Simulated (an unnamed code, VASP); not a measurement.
# Cross-check of Mo2N between VASP and the unnamed code, part 2 of 2

Wanted: the spread between two codes on one cell, functional and k mesh. The cell is taken from a series of runs on this material, whose earlier steps may have relaxed, scaled, displaced or heated it; both programs get it as it stands.

VASP 6.6.1 and the unnamed code.

So far: Starting point; VASP: zone-centre phonons, PBE.

**3. The unnamed code: zone-centre phonons, PBE**

Level of this step: the unnamed code beside VASP: Kohn-Sham DFT, plane waves, PBE (unnamed code).

The unnamed code runs on its PAW soft_1 files.

The same cell, functional, mesh and smearing now go to the unnamed code, which takes its cutoff from its data sets.

Input file input.yaml:

```yaml
crystal:
  lattice:
    - [2.717111079, 0.0, 0.0]
    - [-1.3585555395, 2.4258631126, 0.0]
    - [0.0, 0.0, 28.6]
  atoms:
    - { symbol: "N", position: [0.0, 0.0, 0.3496503497] }
    - { symbol: Mo, position: [0.3288244511, 0.6576489022, 0.3995350395] }
    - { symbol: Mo, position: [0.6711755489, 0.3423510978, 0.2997656599] }
  periodic: [true, true, false]
kpoints:
  mp_grid: { grid: [18, 18, 1] }
hamiltonian:
  xc: pbe
  pseudopotentials: { kind: paw, paw: { folder: soft_1 } }
scf:
  occupations: { method: methfessel_paxton, width: 0.2 }
output:
  eigenvalues: true
phonons:
  method: dfpt
```

Command:

```
$ dft run input.yaml --threads 4 --pin off --max-ram 16384MiB --backend cpu --events-out ev --progress --plain --runs-dir out
```

Numbers of over 12 decimals in the logs are rounded to 6 here.

Log:

```text
Warning: crystal.symmetry: narrowed to the stabiliser of the run's FFT grids — unitary ops 4 → 2. A phonons.method: dfpt run fills in the rows of the dynamical matrix that it does not solve by its symmetry operations, which is exact only for operations that map its FFT grids onto themselves: filled in by any other, the frequencies could depend on the order in which like atoms are typed, or, by more than the grids' own error, on where the crystal sits among the grids' points. Excluded: 2 operations. The run can therefore solve more perturbations, solve them on more k-points, or both, and cost more. [rest of the remark cut]
Engine: dft, aarch64-unknown-linux-gnu
Pseudopotentials: kind: paw
Pseudopotential: N, paw, valence charge 5, recommended cutoff 420 eV (normal), soft_1/N.paw
Pseudopotential: Mo, paw, valence charge 14, recommended cutoff 420 eV (normal), soft_1/Mo.paw
Functional definition: PBE
  parameter kappa = 0.804
  parameter beta = 0.066725
  exchange = pbe_x(kappa = kappa, mu = beta*pi^2/3)
  correlation = pbe_c(beta = beta)
Crystal: 3 atoms, lattice volume = 188.512 Å³
Basis set: ecut = 420 eV, 3719 PW (Γ), exchange–correlation on 40×40×384 points (8 copies of the dense FFT grid, shifted against one another)
Bands: 21, of which v1, the nominal top of the filled ones, is band 17 counted from 1 (16 counted from 0)
Symmetry: 4 space group operations
k-points: 91 of 324 (irreducible under 2 space group operations, time reversal used)
Non-local potential: N, projectors of the file, l = 0: 2, l = 1: 2, l = 2: 1
Non-local potential: Mo, projectors of the file, l = 0: 3, l = 1: 2, l = 2: 2, l = 3: 1
PAW form: soft (Blöchl's): semilocal exchange-correlation on the pseudo side does not see the compensation charge
PAW one-centre angular grid: N, 110 points (default); XC on 64 Gauss nodes
PAW one-centre angular grid: Mo, 590 points (default); XC on 64 Gauss nodes
Initial density: superposition of atomic densities (neutral atoms: chi_scale 0, normalization atom)
Initial wavefunctions: pseudopotential atomic-orbital guess
Functional: x = pbe(κ = 0.804, μ = 0.219515), c = pbe(β = 0.066725)
SCF iter   1: F=—  HF=-10297.476984 eV  |F-HF|=—  |Δ(HF+E_count)|=         —  Δρ=7.79e-2  dr2=1.56e1  ethr=3.10e-3  ⟨swp⟩=11.6  Hψ=15668  notcnv=0
preconditioner: auto → LDOS  [metal: Δε(μ)=0.014 eV  Ē_g=8.053 eV  σ=0.200 eV  W_gap=0.06  n_scr=18 (ndim 8)  ℏωp=11.2 eV  f_vac=0.731  D(μ)=2.65/eV (n_scr^D=14)  β→1.0]
SCF iter   2: F=—  HF=-10294.307976 eV  |F-HF|=—  |Δ(HF+E_count)|=    3.17e0  S|Δr|=    0.00e0  Δρ=3.75e-2  dr2=2.12e0  ethr=3.10e-3  ⟨swp⟩=11.5  Hψ=24951  notcnv=0
automatic band count: the SCF goes on with 25 bands, as 21 were too few: they end inside the smearing window of the response
SCF iter   3: F=—  HF=-10293.896553 eV  |F-HF|=—  |Δ(HF+E_count)|=   4.11e-1  S|Δr|=    0.00e0  Δρ=8.52e-3  dr2=1.53e-1  ethr=3.10e-3  ⟨swp⟩=3.7  Hψ=6665  notcnv=0  defer=149
SCF iter   4: F=—  HF=-10293.864744 eV  |F-HF|=—  |Δ(HF+E_count)|=   3.18e-2  S|Δr|=    0.00e0  Δρ=1.67e-3  dr2=1.01e-2  ethr=4.63e-4  ⟨swp⟩=3.9  Hψ=5134  notcnv=0  defer=149
SCF iter   5: F=—  HF=-10293.864226 eV  |F-HF|=—  |Δ(HF+E_count)|=   5.18e-4  S|Δr|=    0.00e0  Δρ=5.63e-4  dr2=8.57e-4  ethr=3.05e-5  ⟨swp⟩=3.8  Hψ=4695  notcnv=0  defer=149
SCF iter   6: F=—  HF=-10293.864280 eV  |F-HF|=—  |Δ(HF+E_count)|=   5.43e-5  S|Δr|=    0.00e0  Δρ=1.72e-4  dr2=1.03e-4  ethr=2.60e-6  ⟨swp⟩=4.2  Hψ=5136  notcnv=0  defer=149
SCF iter   7: F=—  HF=-10293.864330 eV  |F-HF|=—  |Δ(HF+E_count)|=   5.00e-5  S|Δr|=    0.00e0  Δρ=5.39e-5  dr2=1.60e-5  ethr=3.11e-7  ⟨swp⟩=3.5  Hψ=4024  notcnv=0  defer=149
SCF iter   8: F=—  HF=-10293.864339 eV  |F-HF|=—  |Δ(HF+E_count)|=   8.31e-6  S|Δr|=    0.00e0  Δρ=1.21e-5  dr2=1.07e-6  ethr=4.86e-8  ⟨swp⟩=3.2  Hψ=3677  notcnv=0  defer=149
SCF iter   9: F=—  HF=-10293.864505 eV  |F-HF|=—  |Δ(HF+E_count)|=   1.66e-4  S|Δr|=    0.00e0  Δρ=4.47e-6  dr2=3.32e-8  ethr=3.26e-9  ⟨swp⟩=3.5  Hψ=4495  notcnv=0  defer=149
SCF iter  10: F=—  HF=-10293.864505 eV  |F-HF|=—  |Δ(HF+E_count)|=   1.63e-8  S|Δr|=    0.00e0  Δρ=8.97e-7  dr2=9.46e-10  ethr=1.01e-10  ⟨swp⟩=4.2  Hψ=5311  notcnv=0  defer=149
SCF iter  11: F=—  HF=-10293.864505 eV  |F-HF|=—  |Δ(HF+E_count)|=   1.04e-8  S|Δr|=    0.00e0  Δρ=1.79e-7  dr2=3.59e-11  ethr=2.87e-12  ⟨swp⟩=4.1  Hψ=5296  notcnv=0  defer=149
SCF iter  12: F=-10293.864505 eV  HF=-10293.864505 eV  |F-HF|=5.28e-11  |Δ(HF+E_count)|=  7.22e-10  S|Δr|=    0.00e0  Δρ=5.80e-8  dr2=8.72e-12  ethr=1.00e-12  ⟨swp⟩=25.5  Hψ=21757  notcnv=0
SCF 1 converged in 12 iterations: F = -10293.864505 eV  dr2 = 8.72e-12
  greatest PAW one-centre occupation: 0.999 electrons in one spin orbital (limit 2), on the Mo atom at site 2 (counted from 0), in its partial waves of l = 0
DFPT response loops at Γ: preconditioner auto → none (partly filled bands, converged f_vac=0.736); β = 0.50; Broyden in place of MSR1
SCF converged after 12 iterations
Stability not checked: this state was not tested for a lower state beside it, because cold or Methfessel-Paxton smearing, or corrected tetrahedra, fill the levels in a way that the test cannot read (fill_not_monotonic; see scf.lower_state_search)
Free energy (F): -10293.864505 eV
Harris-Foulkes:  -10293.864505 eV  (|F-HF|=5.28e-11)
Internal energy: -10293.862892 eV  (E = F + TS)
E sigma→0 (E₀):  -10293.864102 eV
Entropy (-TS):   -0.001613 eV (-0.538 meV/atom)
Fermi energy:    -5.108044 eV
--- Per-component energies (eV) ---
  E_band       = -926.694281
  E_kinetic    = 972.713817
  E_local      = -84667.003133  (includes V_loc(G=0)·N_el)
  E_nonlocal   = 333.257318
  E_hartree    = 41643.044339
  E_xc         = -409.887864
  E_vxc        = -512.120338  (∫ρ·V_xc dr)
  E_paw        = -6551.788492  (= ΣΔE_a)
  E_vpaw       = -339.632010  (= ΣTr[D̂ρ^β])
  E_aug_tail   = 0.000995  (compensation charges beyond the density's cutoff)
  E_ewald      = 38385.800129
  E_smearing   = -0.001613  (= −TS)
  E_closure    = 0.000000  (closes the sum)
  Σ components = -10293.864505   (vs F -10293.864505, Δ=0.00e0)
--- Band table (eV; the first three rows and the last of 91) ---
  k-point 0: bands = [... 13 lower, -6.5805, -6.1512, -6.1019, -5.9481, -5.6919, -4.9144, -4.3873, -4.0014, ... 4 higher]
  k-point 1: bands = [... 13 lower, -6.8314, -6.0915, -6.0436, -5.8478, -5.8016, -5.0014, -4.4562, -3.7502, ... 4 higher]
  k-point 2: bands = [... 13 lower, -7.2583, -6.3002, -6.0751, -5.7095, -5.5516, -4.9939, -4.5253, -3.6062, ... 4 higher]
  k-point 90: bands = [... 13 lower, -7.0567, -6.6110, -6.2496, -5.0790, -3.8601, -3.4597, -2.3487, -1.9950, ... 4 higher]
  ° read free of the cell's end (the report's vacuum.weakly_bound_levels)
--- Phonons (Γ-DFPT): 9 representative perturbations + reference, on 91 of 324 k-points (Σ response iterations 48) ---
  ASR residual: 7.554e-5 → 0.000e0 eV/Å²; symmetrization residual: 1.060e-5 eV/Å²
  The last average, over the group as it would stand without the narrowing to the FFT grids, took up to 8.667e-7 eV/Å² of the zone centre's force constants
  ASR residual per site (eV/Å²): 5.68e-5 7.54e-5 7.55e-5
  Γ frequencies (cm⁻¹): 0.00 0.00 0.00 111.63 127.63 196.09 300.73 304.01 569.18
  non-analytic LO–TO correction: not included (Born effective charges unavailable; polar crystals: no LO–TO splitting at Γ)
```

Wall time 2 min (4 threads of Arm Neoverse V1, shared host); peak memory 1.3 GiB.

**4. Comparison**

Known differences besides the potentials themselves: the unnamed code cuts the interaction across the vacuum, VASP repeats the sheet with a dipole correction (LDIPOL); the cutoff is 420 eV in the unnamed code and 600 eV in VASP. Total energies have different zeros and are not compared.

Both answers:

```
                              quantity  unnamed   VASP  difference
frequency 1 of the sorted lists (cm⁻¹)     0.0  -629.3      +629.3
```

That frequency is where the two lists differ most. Here are all the zone-centre modes by rising frequency (cm⁻¹; imaginary ones negative). Three are rigid translations and should lie at zero:

| program | modes |
| --- | --- |
| unnamed code | 0.0, 0.0, 0.0, 111.6, 127.6, 196.1, 300.7, 304.0, 569.2 |
| VASP | -629.3, -0.3, 0.0, 112.1, 127.8, 196.6, 302.0, 304.8, 666.6 |

Not compared: the zone-centre modes one by one (VASP has an acoustic mode far from zero). Where the cell holds vacuum, a pressure given here is an average over it and none of the material.

**5. Summary of results**

```json
{
  "difference in frequency 1 of the sorted lists (zone-centre phonons, PBE)": "629 cm⁻¹"
}
```

In words: The difference in frequency 1 of the sorted lists is 629 cm⁻¹ (zone-centre phonons, PBE). What causes the difference of the zone-centre phonons, PBE pair stays open here. Such differences can come from data sets, numerical settings and the points named under the comparisons, not from the functional's error against experiment.

**Correction: the dipole correction in a response run**

The run discussed here is from an earlier part, so its input isn't shown above.

The input of VASP's phonon run of Mo2N at PBE combines linear response (IBRION = 8) with the dipole correction (LDIPOL). VASP doesn't warn of that, but in this version the combination can spoil the modes that move atoms along the normal. The modes show it: a free slab can be moved in any direction at no cost, so three of them must be zero, yet only two lie within 10 cm⁻¹ of zero.

The rerun leaves the dipole correction out. Changes to INCAR:

```diff
-LDIPOL = .TRUE.
-IDIPOL = 3
-DIPOL = 0.5 0.5 0.35
-LVHAR = .TRUE.
-KPAR = 2
+KPAR = 8
```

KPAR shares the k points among the ranks. The runs of the test:

| run | LDIPOL |
| --- | --- |
| first run | on |
| rerun | off |
| finite displacements | on |

The modes in cm⁻¹, with imaginary ones negative and each column sorted, so that a row need not be the same vibration throughout:

| no. | first run | rerun | finite displacements | unnamed code, unchanged |
| --- | --- | --- | --- | --- |
| 1 | -629.3 | -0.5 | -0.1 | 0.0 |
| 2 | -0.3 | 0.0 | 0.0 | 0.0 |
| 3 | 0.0 | 0.0 | 0.0 | 0.0 |
| 4 | 112.1 | 111.9 | 111.8 | 111.6 |
| 5 | 127.8 | 127.8 | 127.6 | 127.6 |
| 6 | 196.6 | 196.8 | 196.7 | 196.1 |
| 7 | 302.0 | 302.0 | 301.5 | 300.7 |
| 8 | 304.8 | 304.8 | 304.4 | 304.0 |
| 9 | 666.6 | 571.0 | 571.3 | 569.2 |

Finite displacements (IBRION = 6) are an independent check, and do work with the dipole correction. Row by row, the rerun and that check differ by at most 0.5 cm⁻¹. The first run was on 2 MPI ranks of Intel Xeon 6975P-C (Granite Rapids), shared host. The new runs used another build of VASP 6.6.1, on 8 MPI ranks of AMD EPYC (Zen 3) in a virtual machine, shared host.

Row by row, the first run and the rerun differ most at no. 1 (-629.3 against -0.5 cm⁻¹) and no. 9 (666.6 against 571.0 cm⁻¹). Row by row, the rerun and the unnamed code differ by at most 1.8 cm⁻¹. These values supersede the first ones. Other numbers and conclusions above still rest on the first settings, and may be off too.

[Lines on the potential files, build, host, timing and source positions are cut from VASP's logs without a mark.]

[Logs are printed without paths, hosts, clocks, repeated set-up lines and the standing remarks that a program may print on its own settings, such as how far it seeks lower states.]

[Hosts, paths, dates, database ids (printed as entryN), source tags and the programs' standing remarks are cut or masked in the printed files.]

[VASP runs that did not converge can be left out without a line of their own.]
